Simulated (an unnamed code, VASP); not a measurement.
# SiSe2: VASP beside the unnamed code

One calculation is typed for both programs; each brings its own data sets. How far apart do they land? The cell is taken from a series of runs on this material, whose earlier steps may have relaxed, scaled, displaced or heated it; both programs get it as it stands.

Method: plane waves, with VASP 6.6.1 beside it; PBE, in the unnamed code.

**1. Starting point**

The cell holds 3 atoms: 1 Si and 2 Se. Its edges and angles: a = 3.573 Å, b = 3.573 Å, c = 30.460 Å, α = 90.0°, β = 90.0°, γ = 120.0°. Vacuum lies along c.

Structure file:

```xyz
3
Lattice="3.5734 0.0000 0.0000 -1.7867 3.0946 0.0000 0.0000 0.0000 30.4600" Properties=species:S:1:pos:R:3
Si    0.0000    2.0631   10.0000
Se    1.7867    1.0315   11.5870
Se    1.7867    1.0315    8.4130
```

**2. VASP: zone-centre phonons, PBE**

Second derivatives magnify differences that forces hide, and they need a tight electronic threshold.

Lines of VASP's logs that name or quote its potential files are left out.

INCAR reads:

```
SYSTEM = SiSe2
PREC = Accurate
ENCUT = 500
EDIFF = 1E-08
NELM = 120
ISMEAR = 1
SIGMA = 0.2
LREAL = .FALSE.
ALGO = Normal
GGA = PE
NBANDS = 14
LORBIT = 11
LWAVE = .FALSE.
LCHARG = .FALSE.
ISIF = 2
LDIPOL = .TRUE.
IDIPOL = 3
DIPOL = 0.5 0.5 0.328
LVHAR = .TRUE.
IBRION = 8
LASPH = .TRUE.
GGA_COMPAT = .FALSE.
NELMDL = -8
KPAR = 2
```

POSCAR reads:

```
SiSe2
1.0
    3.5733502508      0.0000000000      0.0000000000
   -1.7866751254      3.0946120938      0.0000000000
    0.0000000000      0.0000000000     30.4600000000
Si Se
1 2
Direct
    0.3333333333      0.6666666667      0.3282994091
    0.6666666667      0.3333333333      0.3804017466
    0.6666666667      0.3333333333      0.2761970716
```

KPOINTS reads:

```
Automatic mesh
0
Gamma
15 15 1
0 0 0
```

The projector-augmented-wave data sets are Si and Se (PBE family, release 64).

On the command line:

```console
> mpirun -np 2 vasp_std
```

Numbers of over 12 decimals in the logs are rounded to 6 here.

Log:

```text
[banner, memory and clock lines left out]
running    2 mpi-ranks, on    1 nodes
 distrk:  each k-point on    1 cores,    2 groups
 distr:  one band on    1 cores,    1 groups

 POSCAR found type information on POSCAR SiSe
 POSCAR found :  2 types and       3 ions
 LDA part: xc-table for (Slater+PW92), standard interpolation
 POSCAR, INCAR and KPOINTS ok, starting setup
 FFT: planning ... GRIDC
 FFT: planning ... GRID_SOFT
 FFT: planning ... GRID
 WAVECAR not read
 entering main loop
       N       E                     dE             d eps       ncg     rms          rms(c)
DAV:   1     0.116660831063E+03    0.11666E+03   -0.44264E+03   756   0.740E+02
DAV:   2     0.236270742402E+01   -0.11430E+03   -0.10731E+03  1318   0.130E+02
DAV:   3    -0.118610309916E+02   -0.14224E+02   -0.13856E+02   996   0.589E+01
DAV:   4    -0.122653292711E+02   -0.40430E+00   -0.40103E+00  1008   0.120E+01
DAV:   5    -0.122738205854E+02   -0.84913E-02   -0.84818E-02  1010   0.175E+00
DAV:   6    -0.122740858192E+02   -0.26523E-03   -0.26523E-03  1044   0.329E-01
DAV:   7    -0.122740966104E+02   -0.10791E-04   -0.10791E-04  1046   0.582E-02
DAV:   8    -0.122740970082E+02   -0.39780E-06   -0.39739E-06  1136   0.117E-02    0.497E+00
DAV:   9    -0.121185923495E+02    0.15550E+00   -0.17357E-01   888   0.242E+00    0.299E+00
DAV:  10    -0.120959725321E+02    0.22620E-01   -0.11520E-01   924   0.189E+00    0.450E-01
DAV:  11    -0.120959753941E+02   -0.28620E-05   -0.74506E-03   936   0.538E-01    0.299E-01
DAV:  12    -0.120961134289E+02   -0.13803E-03   -0.89764E-04  1012   0.193E-01    0.981E-02
DAV:  13    -0.120961740013E+02   -0.60572E-04   -0.14084E-04   936   0.738E-02    0.329E-02
DAV:  14    -0.120962148770E+02   -0.40876E-04   -0.42101E-05   858   0.411E-02    0.139E-02
[...]
DAV:  20    -0.120962843530E+02   -0.21591E-05   -0.36902E-08   870   0.739E-04    0.384E-04
DAV:  21    -0.120962850789E+02   -0.72595E-06   -0.22384E-09   838   0.208E-04    0.248E-04
DAV:  22    -0.120962862285E+02   -0.11496E-05   -0.17231E-08   888   0.399E-04    0.215E-04
DAV:  23    -0.120962864364E+02   -0.20793E-06   -0.23267E-09   774   0.169E-04    0.100E-04
DAV:  24    -0.120962865340E+02   -0.97531E-07    0.87523E-10   798   0.789E-05    0.193E-05
DAV:  25    -0.120962866358E+02   -0.10186E-06    0.90621E-10   672   0.573E-05    0.463E-05
DAV:  26    -0.120962866764E+02   -0.40585E-07    0.94777E-10   726   0.431E-05    0.187E-05
DAV:  27    -0.120962866807E+02   -0.43127E-08    0.12413E-09   642   0.213E-05
   1 F= -.12096287E+02 E0= -.12096777E+02  d E =0.147019E-02
 Linear response reoptimize wavefunctions to high precision
DAV:   1    -0.120962866821E+02   -0.13654E-08    0.12655E-09   702   0.117E-05
DAV:   2    -0.120962866821E+02   -0.45475E-10    0.12658E-09   696   0.517E-06
DAV:   3    -0.120962866821E+02    0.50022E-11    0.12659E-09   678   0.234E-06
 Linear response DOF=           4
 Linear response progress:
  Degree of freedom:   1/  4
       N       E                     dE             d eps       ncg     rms          rms(c)
RMM:   1    -0.163112256259E-01   -0.16311E-01    0.53193E-03  7495   0.792E-01
RMM:   2    -0.145707335627E-01    0.17405E-02   -0.10973E-03  5138   0.197E-01    0.658E-02
RMM:   3    -0.145189132757E-01    0.51820E-04   -0.37178E-05  5160   0.380E-02    0.390E-02
RMM:   4    -0.144665922276E-01    0.52321E-04   -0.16672E-05  5072   0.293E-02    0.407E-03
RMM:   5    -0.144498145912E-01    0.16778E-04   -0.60909E-07  5456   0.531E-03    0.170E-03
RMM:   6    -0.144412868441E-01    0.85277E-05   -0.12694E-07  5515   0.203E-03    0.504E-04
RMM:   7    -0.144420432856E-01   -0.75644E-06   -0.11149E-08  5480   0.710E-04    0.120E-04
RMM:   8    -0.144420068995E-01    0.36386E-07    0.88574E-09  5705   0.158E-04    0.323E-05
RMM:   9    -0.144421152699E-01   -0.10837E-06    0.64593E-09  5611   0.657E-05    0.643E-06
RMM:  10    -0.144421015586E-01    0.13711E-07    0.55925E-09  5759   0.140E-05    0.378E-06
RMM:  11    -0.144421004524E-01    0.11062E-08   -0.23920E-09  5603   0.771E-06    0.735E-07
 first order change of Fermi-energy  -0.49386E-04
 force on displaced ion       1 direction 1 :  -2.432  -0.001   0.000
 Linear response progress:
  Degree of freedom:   2/  4
       N       E                     dE             d eps       ncg     rms          rms(c)
RMM:   1    -0.337286301454E-01   -0.33729E-01    0.12469E-02  1786   0.898E-01
RMM:   2    -0.325499621854E-01    0.11787E-02   -0.13668E-03  1275   0.222E-01    0.206E-01
RMM:   3    -0.295397598521E-01    0.30102E-02   -0.91827E-03  1518   0.247E-01    0.186E-01
RMM:   4    -0.276724940415E-01    0.18673E-02   -0.10561E-03  1264   0.117E-01    0.632E-02
RMM:   5    -0.274331656726E-01    0.23933E-03   -0.34429E-04  1319   0.910E-02    0.206E-02
RMM:   6    -0.274617335459E-01   -0.28568E-04   -0.56822E-06  1325   0.165E-02    0.167E-02
RMM:   7    -0.275149746458E-01   -0.53241E-04   -0.85691E-06  1326   0.113E-02    0.489E-03
RMM:   8    -0.275281665893E-01   -0.13192E-04   -0.18631E-06  1348   0.458E-03    0.266E-03
RMM:   9    -0.275435036452E-01   -0.15337E-04   -0.17093E-06  1405   0.394E-03    0.140E-03
RMM:  10    -0.275456386979E-01   -0.21351E-05   -0.18056E-07  1342   0.708E-04    0.101E-03
RMM:  11    -0.275535116770E-01   -0.78730E-05   -0.47746E-07  1348   0.133E-03    0.396E-04
RMM:  12    -0.275543252779E-01   -0.81360E-06   -0.20933E-08  1414   0.567E-04    0.215E-04
RMM:  13    -0.275543436886E-01   -0.18411E-07    0.12261E-07  1397   0.447E-04    0.157E-04
RMM:  14    -0.275545307193E-01   -0.18703E-06    0.98733E-08  1445   0.218E-04    0.508E-05
RMM:  15    -0.275539773928E-01    0.55333E-06   -0.48166E-08  1474   0.190E-04    0.186E-05
RMM:  16    -0.275535092188E-01    0.46817E-06   -0.13165E-07  1453   0.863E-05    0.130E-05
RMM:  17    -0.275531844744E-01    0.32474E-06   -0.40528E-08  1453   0.443E-05    0.621E-06
RMM:  18    -0.275528806101E-01    0.30386E-06   -0.36705E-08  1451   0.323E-05    0.692E-06
RMM:  19    -0.275528222655E-01    0.58345E-07   -0.22699E-08  1287   0.930E-06    0.249E-06
RMM:  20    -0.275528137033E-01    0.85622E-08   -0.97792E-09  1189   0.429E-06    0.113E-06
 first order change of Fermi-energy   0.12000E+00
 force on displaced ion       1 direction 3 :  -0.000  -0.000  -6.078
 Linear response progress:
  Degree of freedom:   3/  4
       N       E                     dE             d eps       ncg     rms          rms(c)
RMM:   1    -0.749185164800E-01   -0.74919E-01    0.55739E-02  7411   0.158E+00
RMM:   2    -0.752995587548E-01   -0.38104E-03   -0.24802E-03  5045   0.295E-01    0.105E-01
RMM:   3    -0.755442092282E-01   -0.24465E-03   -0.13650E-04  5131   0.665E-02    0.568E-02
RMM:   4    -0.759742716903E-01   -0.43006E-03   -0.72833E-05  5205   0.482E-02    0.772E-03
RMM:   5    -0.759619235765E-01    0.12348E-04   -0.31453E-06  5518   0.102E-02    0.241E-03
RMM:   6    -0.759643963996E-01   -0.24728E-05   -0.10799E-07  5698   0.201E-03    0.114E-03
RMM:   7    -0.759727835219E-01   -0.83871E-05   -0.31857E-08  5366   0.104E-03    0.236E-04
RMM:   8    -0.759747154840E-01   -0.19320E-05    0.10242E-08  5792   0.327E-04    0.714E-05
RMM:   9    -0.759747851977E-01   -0.69714E-07    0.41980E-08  5752   0.947E-05    0.346E-05
RMM:  10    -0.759747161799E-01    0.69018E-07    0.18126E-08  5560   0.664E-05    0.113E-05
RMM:  11    -0.759748410732E-01   -0.12489E-06   -0.56266E-09  5943   0.165E-05    0.547E-06
RMM:  12    -0.759748737965E-01   -0.32723E-07    0.95897E-09  5344   0.106E-05    0.643E-07
RMM:  13    -0.759748700788E-01    0.37177E-08    0.28128E-09  4995   0.256E-06    0.287E-07
 first order change of Fermi-energy  -0.49342E-05
 force on displaced ion       2 direction 1 :   1.780   0.000  -0.000
 Linear response progress:
  Degree of freedom:   4/  4
       N       E                     dE             d eps       ncg     rms          rms(c)
RMM:   1    -0.114628729261E+00   -0.11463E+00    0.23602E-01  2053   0.184E+00
RMM:   2    -0.115159395137E+00   -0.53067E-03   -0.48773E-03  1320   0.514E-01    0.204E-01
RMM:   3    -0.112996249631E+00    0.21631E-02   -0.93255E-03  1389   0.278E-01    0.169E-01
RMM:   4    -0.111443175983E+00    0.15531E-02   -0.85837E-04  1271   0.117E-01    0.536E-02
RMM:   5    -0.111447460881E+00   -0.42849E-05   -0.21313E-04  1316   0.624E-02    0.153E-02
RMM:   6    -0.111597297263E+00   -0.14984E-03   -0.10093E-05  1342   0.152E-02    0.797E-03
RMM:   7    -0.111713582486E+00   -0.11629E-03   -0.35629E-06  1343   0.781E-03    0.245E-03
RMM:   8    -0.111748747609E+00   -0.35165E-04   -0.75732E-07  1322   0.295E-03    0.131E-03
RMM:   9    -0.111805928130E+00   -0.57181E-04   -0.20194E-06  1333   0.414E-03    0.689E-04
RMM:  10    -0.111831646523E+00   -0.25718E-04   -0.11448E-06  1400   0.262E-03    0.319E-04
RMM:  11    -0.111839193665E+00   -0.75471E-05   -0.21774E-07  1354   0.111E-03    0.202E-04
RMM:  12    -0.111842226509E+00   -0.30328E-05   -0.33203E-07  1456   0.126E-03    0.952E-05
RMM:  13    -0.111841553279E+00    0.67323E-06    0.51793E-07  1435   0.292E-04    0.647E-05
RMM:  14    -0.111840297433E+00    0.12558E-05    0.21732E-07  1441   0.444E-04    0.341E-05
RMM:  15    -0.111839475298E+00    0.82213E-06    0.45873E-08  1401   0.110E-04    0.236E-05
RMM:  16    -0.111838163313E+00    0.13120E-05   -0.24663E-07  1445   0.994E-05    0.944E-06
RMM:  17    -0.111837888789E+00    0.27452E-06   -0.17325E-07  1417   0.366E-05    0.497E-06
RMM:  18    -0.111837633770E+00    0.25502E-06   -0.28653E-08  1419   0.295E-05    0.270E-06
RMM:  19    -0.111837678641E+00   -0.44871E-07   -0.26976E-08  1345   0.133E-05    0.158E-06
RMM:  20    -0.111837697106E+00   -0.18465E-07   -0.14335E-08  1220   0.460E-06    0.131E-06
RMM:  21    -0.111837797771E+00   -0.10066E-06    0.94122E-11  1253   0.646E-06    0.677E-07
RMM:  22    -0.111837832104E+00   -0.34333E-07    0.69446E-10  1130   0.273E-06    0.377E-07
RMM:  23    -0.111837860974E+00   -0.28870E-07   -0.27780E-09  1065   0.203E-06    0.115E-07
RMM:  24    -0.111837866135E+00   -0.51614E-08   -0.82520E-10   779   0.109E-06    0.679E-08
 first order change of Fermi-energy   0.70964E+00
 force on displaced ion       2 direction 3 :  -0.000  -0.000 -13.482
 Linear response finished
```

Hardware: 2 MPI ranks of Intel Xeon 6975P-C (Granite Rapids), shared host.

From OUTCAR (step 2):

```text
ion  position               nearest neighbor table
   1  0.333  0.667  0.328-   3 2.60   2 2.60   3 2.60   2 2.60   3 2.60   2 2.60
   2  0.667  0.333  0.380-   1 2.60   1 2.60   1 2.60
   3  0.667  0.333  0.276-   1 2.60   1 2.60   1 2.60

  LATTYP: Found a hexagonal cell.
 ALAT       =     3.5733502508
 C/A-ratio  =     8.5242133746

 Subroutine GETGRP returns: Found 12 space group operations
 (whereof  6 operations were pure point group operations)

The static configuration has the point symmetry C_3v.
 The point group associated with its full space group is D_3h.

 Found     27 irreducible k-points:

   k-points           NKPTS =     27   k-points in BZ     NKDIM =     27   number of bands    NBANDS=     14

   dimension x,y,z NGX =    28 NGY =   28 NGZ =  224
   dimension x,y,z NGXF=    56 NGYF=   56 NGZF=  448

   ENCUT  =  500.0 eV  36.75 Ry    6.06 a.u.   6.52  6.52 55.54*2*pi/ulx,y,z

   NELECT =      16.0000    total number of electrons

 k-points in reciprocal lattice and weights: Automatic mesh
   0.00000000  0.00000000  0.00000000       0.004
   0.06666667  0.00000000  0.00000000       0.027
   0.13333333  0.00000000  0.00000000       0.027
   0.20000000  0.00000000  0.00000000       0.027
   0.26666667  0.00000000  0.00000000       0.027
   0.33333333  0.00000000  0.00000000       0.027
   0.40000000  0.00000000  0.00000000       0.027
   0.46666667  0.00000000  0.00000000       0.027
   0.06666667  0.06666667  0.00000000       0.027
[...]
0.33333333  0.26666667  0.00000000       0.053
   0.33333333  0.33333333  0.00000000       0.009

 dipolmoment           0.000000      0.000000      0.000000 electrons x Angstroem

 average (electrostatic) potential at core
       1 -94.2930       2 -61.7266       3 -61.7266

  Total       -2.7315828     -2.7315828      0.0513361      0.0000000      0.0000000     -0.0000000
  in kB      -12.9931142    -12.9931142      0.2441864      0.0000000      0.0000000     -0.0000000
  external PRESSURE =      -8.5806806 kB  Pullay stress =       0.0000000 kB

  energy-cutoff  :      500.00
  volume of cell :      336.83
      direct lattice vectors                 reciprocal lattice vectors
     3.573350251  0.000000000  0.000000000     0.279849421  0.161571139  0.000000000
    -1.786675125  3.094612094  0.000000000     0.000000000  0.323142278  0.000000000
     0.000000000  0.000000000 30.460000000     0.000000000  0.000000000  0.032829941

 POSITION                                       TOTAL-FORCE (eV/Angst)
 -----------------------------------------------------------------------------------
     -0.00000      2.06307     10.00000        -0.000000      0.000000      0.000000
      1.78668      1.03154     11.58704         0.000000      0.000000      0.017558
      1.78668      1.03154      8.41296        -0.000000     -0.000000     -0.017558
 -----------------------------------------------------------------------------------
    total drift:                                0.000000     -0.000000     -0.000004

 Eigenvectors and eigenvalues of the dynamical matrix
 ----------------------------------------------------

   1 f  =   10.007571 THz    62.879422 2PiTHz  333.816631 cm-1    41.387969 meV
             X         Y         Z           dx          dy          dz
     -0.000000  2.063075 10.000000    -0.000000    0.000000   -0.756897
      1.786675  1.031537 11.587037     0.000000   -0.000000    0.462119
      1.786675  1.031537  8.412963     0.000000   -0.000000    0.462119

   2 f  =    6.833778 THz    42.937896 2PiTHz  227.950310 cm-1    28.262224 meV
             X         Y         Z           dx          dy          dz
     -0.000000  2.063075 10.000000    -0.000000    0.000000   -0.000000
      1.786675  1.031537 11.587037     0.000000   -0.000000    0.707107
      1.786675  1.031537  8.412963     0.000000   -0.000000   -0.707107

   3 f  =    4.993183 THz    31.373096 2PiTHz  166.554667 cm-1    20.650138 meV
             X         Y         Z           dx          dy          dz
     -0.000000  2.063075 10.000000    -0.921414   -0.000005    0.000000
      1.786675  1.031537 11.587037     0.274769    0.000001    0.000000
      1.786675  1.031537  8.412963     0.274769    0.000001    0.000000

   4 f  =    4.993183 THz    31.373096 2PiTHz  166.554667 cm-1    20.650138 meV
             X         Y         Z           dx          dy          dz
     -0.000000  2.063075 10.000000     0.000005   -0.921414    0.000000
      1.786675  1.031537 11.587037    -0.000001    0.274769    0.000000
      1.786675  1.031537  8.412963    -0.000001    0.274769   -0.000000

   5 f/i=    0.000038 THz     0.000238 2PiTHz    0.001263 cm-1     0.000157 meV
             X         Y         Z           dx          dy          dz
     -0.000000  2.063075 10.000000    -0.352233   -0.164097   -0.000000
      1.786675  1.031537 11.587037    -0.590592   -0.275142   -0.000000
      1.786675  1.031537  8.412963    -0.590592   -0.275142   -0.000000

   6 f/i=    0.000038 THz     0.000238 2PiTHz    0.001263 cm-1     0.000157 meV
             X         Y         Z           dx          dy          dz
     -0.000000  2.063075 10.000000    -0.164097    0.352233    0.000000
      1.786675  1.031537 11.587037    -0.275142    0.590592    0.000000
      1.786675  1.031537  8.412963    -0.275142    0.590592    0.000000

   7 f/i=    3.240610 THz    20.361354 2PiTHz  108.095120 cm-1    13.402081 meV
             X         Y         Z           dx          dy          dz
     -0.000000  2.063075 10.000000     0.000000    0.000000   -0.653535
      1.786675  1.031537 11.587037     0.000000    0.000000   -0.535207
      1.786675  1.031537  8.412963    -0.000000   -0.000000   -0.535207

   8 f/i=    3.844739 THz    24.157208 2PiTHz  128.246693 cm-1    15.900556 meV
             X         Y         Z           dx          dy          dz
     -0.000000  2.063075 10.000000    -0.000000    0.000000    0.000000
      1.786675  1.031537 11.587037    -0.000005    0.707107    0.000000
      1.786675  1.031537  8.412963     0.000005   -0.707107    0.000000

   9 f/i=    3.844739 THz    24.157208 2PiTHz  128.246693 cm-1    15.900556 meV
             X         Y         Z           dx          dy          dz
     -0.000000  2.063075 10.000000    -0.000000   -0.000000    0.000000
      1.786675  1.031537 11.587037     0.707107    0.000005    0.000000
      1.786675  1.031537  8.412963    -0.707107   -0.000005    0.000000

 ELASTIC MODULI CONTR FROM IONIC RELAXATION (kBar)
 Direction    XX          YY          ZZ          XY          YZ          ZX
 --------------------------------------------------------------------------------
 XX          -3.0866      2.5794      9.3983     -0.0000     -0.0000     -0.0000
 YY           2.5794     -3.0866      9.3983      0.0000      0.0000      0.0000
 ZZ           9.3983      9.3983   -348.2958     -0.0000      0.0000     -0.0000
 XY          -0.0000      0.0000     -0.0000     -2.8330     -0.0000     -0.0000
 YZ          -0.0000      0.0000      0.0000     -0.0000      0.0000      0.0000
 ZX          -0.0000      0.0000     -0.0000     -0.0000      0.0000      0.0000
 --------------------------------------------------------------------------------

 vacuum level on the upper side and lower side of the slab         1.983         1.983
```

Energies printed during the response cycles are not total energies of the cell.

**Correction: the dipole correction in a response run**

The input of VASP's phonon run in step 2 combines linear response (IBRION = 8) with the dipole correction (LDIPOL). VASP doesn't warn of that, but in this version the combination can spoil the modes that move atoms along the normal. The modes show it: a free slab can be moved in any direction at no cost, so three of them must be zero, yet only two lie within 10 cm⁻¹ of zero.

The rerun leaves the dipole correction out. Changes to INCAR:

```diff
-LDIPOL = .TRUE.
-IDIPOL = 3
-DIPOL = 0.5 0.5 0.328
-LVHAR = .TRUE.
-KPAR = 2
+KPAR = 4
```

KPAR shares the k points among the ranks. Before and after:

| run | LDIPOL |
| --- | --- |
| first run | on |
| rerun | off |
| finite displacements | on |

The modes in cm⁻¹, with imaginary ones negative and each column sorted, so that a row need not be the same vibration throughout:

| no. | first run | rerun | finite displacements |
| --- | --- | --- | --- |
| 1 | -128.2 | -128.2 | -128.3 |
| 2 | -128.2 | -128.2 | -128.3 |
| 3 | -108.1 | -0.1 | 0.0 |
| 4 | 0.0 | 0.0 | 0.0 |
| 5 | 0.0 | 0.0 | 0.0 |
| 6 | 166.6 | 166.6 | 166.6 |
| 7 | 166.6 | 166.6 | 166.6 |
| 8 | 228.0 | 227.8 | 227.7 |
| 9 | 333.8 | 345.4 | 345.9 |

Finite displacements (IBRION = 6) are an independent check, and do work with the dipole correction. Row by row, the rerun and that check differ by at most 0.5 cm⁻¹. The first run was on 2 MPI ranks of Intel Xeon 6975P-C (Granite Rapids), shared host. The new runs used another build of VASP 6.6.1, on 4 MPI ranks of AMD EPYC (Zen 3) in a virtual machine, shared host.

Row by row, the first run and the rerun differ most at no. 3 (-108.1 against -0.1 cm⁻¹) and no. 9 (333.8 against 345.4 cm⁻¹). These values supersede the first ones. Other numbers and conclusions above still rest on the first settings, and may be off too.

(Part 1 of 2 ends here.)

[Lines on the potential files, build, host, timing and source positions are cut from VASP's logs without a mark.]

[Logs are printed without paths, hosts, clocks, repeated set-up lines and the standing remarks that a program may print on its own settings, such as how far it seeks lower states.]

[Hosts, paths, dates, database ids (printed as entryN), source tags and the programs' standing remarks are cut or masked in the printed files.]

[VASP runs that did not converge can be left out without a line of their own.]
